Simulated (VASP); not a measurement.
Runs of VASP 6.6.1 on MgO. The structure is that of space group P6_3/mmc (No. 194), or close to it. The cells are those of the table. 

```csv
task,level,potentials or basis,cell,k mesh,cutoff (eV),smearing,second run,gap on the mesh (eV),pressure (GPa)
single point,PBEsol,"VASP PAW PBE potentials, release 64 (Mg, O)","a = 3.494, b = 3.494, c = 4.194 Å, angles 90.0, 90.0, 120.0°, 4 atoms",12 × 12 × 6,520,fermi-dirac 0.02 eV,-,(c),(b)
relaxation of cell and atoms,LDA,"VASP PAW LDA potentials, release 64 (Mg, O)","relaxed from a = 3.521, b = 3.521, c = 4.239 Å, angles 90.0, 90.0, 120.0°, 4 atoms",12 × 12 × 6,600,fermi-dirac 0.02 eV,-,(a),0.0
single point,LDA,"VASP PAW LDA potentials, release 64 (Mg_sv, O)","a = 3.484, b = 3.484, c = 4.185 Å, angles 90.0, 90.0, 120.0°, 4 atoms",12 × 12 × 6,600,gaussian 0.01 eV,valence_matched,3.34,-3.8
single point,LDA,"VASP PAW LDA potentials, release 64 (Mg, O)","a = 3.484, b = 3.484, c = 4.185 Å, angles 90.0, 90.0, 120.0°, 4 atoms",12 × 12 × 6,520,gaussian 0.01 eV,-,3.33,-5.8
single point,PBE,"VASP PAW PBE potentials, release 64 (Mg, O)","a = 3.484, b = 3.484, c = 4.185 Å, angles 90.0, 90.0, 120.0°, 4 atoms",6 × 6 × 4,520,gaussian 0.01 eV,-,3.43,4.0
```

Alike in all rows: no spin polarisation.

Question: Estimate the missing entries.

Answer: (a) 3.56; (b) -0.4; (c) 3.27.

Caveats: the PAW data sets were made with another functional, which shifts forces and pressure a little (some runs); the cutoff is under 1.25 times the usual one of these potentials, so pressure, stress and relaxed cells hold a basis-set (Pulay) error (some runs).

A k mesh can miss the band edges.

The runs don't all hold the same shells in valence.

Refining the calculation:

A setting needs another look in one of the VASP runs behind these results (MgO, LDA, 12×12×6 mesh, Mg_sv). ENCUT = 600 eV leaves little margin over the default cutoff (ENMAX) of the Mg_sv potential. An incomplete basis shows most in the stress, where it acts as a false pressure (Pulay stress), and so also in a relaxed cell. The usual choice for stresses is about 1.3 times the largest ENMAX.

The run was repeated with this line in the INCAR, all else as before:

```
ENCUT = 650
```

|  | first run | second run |
| --- | --- | --- |
| pressure (GPa) | -3.79 | -4.10 |
| gap on the k mesh (eV) | 3.34 | 3.34 |

With the change the pressure falls by 0.31 GPa. As far as this setting goes, the second run's values are the better ones. The other settings and the input cell are as before, and weren't tested.

Both runs used VASP 6.6.1, the later one in a build with local bug fixes that don't change this comparison. The second took 27 s on one core of an Intel Xeon 6975P-C, on a shared host.

The runs were launched with:

```sh
mpirun -np 1 vasp_std > vasp.out
```
